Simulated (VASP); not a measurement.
SiC:

```
Si C
1.0
     3.08000    0.00000    0.00000
    -1.54000    2.66736    0.00000
     0.00000    0.00000    5.05000
Si C
2 2
Direct
  0.33333 0.66667 0.00000
  0.66667 0.33333 0.50000
  0.33333 0.66667 0.37700
  0.66667 0.33333 0.87700
```

| Quantity | Value |
| --- | --- |
| Program | VASP 6.6.1 |
| Task | relaxation of cell and atoms |
| Functional | PBE |
| Potentials or basis | VASP PAW PBE potentials, recommended |
| Cutoff | 230 eV |
| k mesh | 10 × 10 × 6 |
| Occupations | gaussian, width 0.02 eV |
| Spin | no spin polarisation |

At the start: pressure -17.0 GPa; volume 10.37 Å³/atom.

Question: How do energy, volume and symmetry change on relaxing?

Answer: After 9 steps the energy has fallen by 36.5 meV/atom and the volume is 9.72 Å³/atom (-6.3 %); space group P6_3mc (No. 186).

Step by step:
```csv
step,energy change (eV),largest force (eV/Å),pressure (GPa),volume (Å³)
1,0.0000,0.1184,-17.02,41.49
2,0.2275,0.1302,35.14,35.22
3,-0.1459,0.0504,-0.50,38.96
4,-0.1460,0.0480,-0.03,38.89
5,-0.1460,0.0461,0.36,38.84
6,-0.1460,0.0366,-0.47,38.95
7,-0.1461,0.0039,-0.06,38.90
8,-0.1461,0.0024,-0.02,38.89
9,-0.1461,0.0027,-0.03,38.89
```

Final structure:
```
Si C
1.0
     3.01378    0.00000    0.00000
    -1.50689    2.61001    0.00000
     0.00000    0.00000    4.94453
Si C
2 2
Direct
  0.33333 0.66667 0.00069
  0.66667 0.33333 0.50069
  0.33333 0.66667 0.37631
  0.66667 0.33333 0.87631
```

Time and hardware: the PBE cell relaxation behind this (4 atoms in its input) took 19 s of wall time on one MPI rank of Intel Xeon Platinum 8488C (Sapphire Rapids). The command was `mpirun -np 1 vasp_std > vasp.out`. The host was shared, so the time is rough.

Checking the settings:

A setting needs another look in the VASP run above. ENCUT = 230 eV lies below the default cutoff (ENMAX) of the C potential. An incomplete basis shows most in the stress, where it acts as a false pressure (Pulay stress), and so also in a relaxed cell. The usual choice for stresses is about 1.3 times the largest ENMAX.

So the calculation was run again with this line in the INCAR, all else as before:

```
ENCUT = 520
```

|  | first run | second run |
| --- | --- | --- |
| relaxed volume per atom (Å³) | 9.72 | 10.50 |
| relaxed length of the first cell vector (Å) | 3.014 | 3.092 |
| relaxed length of the third cell vector (Å) | 4.945 | 5.074 |
| gap on the k mesh (eV) | 2.30 | 2.46 |

With the change the relaxed volume per atom grows by 0.78 Å³ (8.0 %) and the gap rises by 0.16 eV. As far as this setting goes, the second run's values are the better ones. The other settings and the input cell are as before, and weren't tested.

Both runs used VASP 6.6.1, the later one in a build with local bug fixes that don't change this comparison. The second took 63 s on one core of an Intel Xeon Platinum 8259CL, on a shared host.
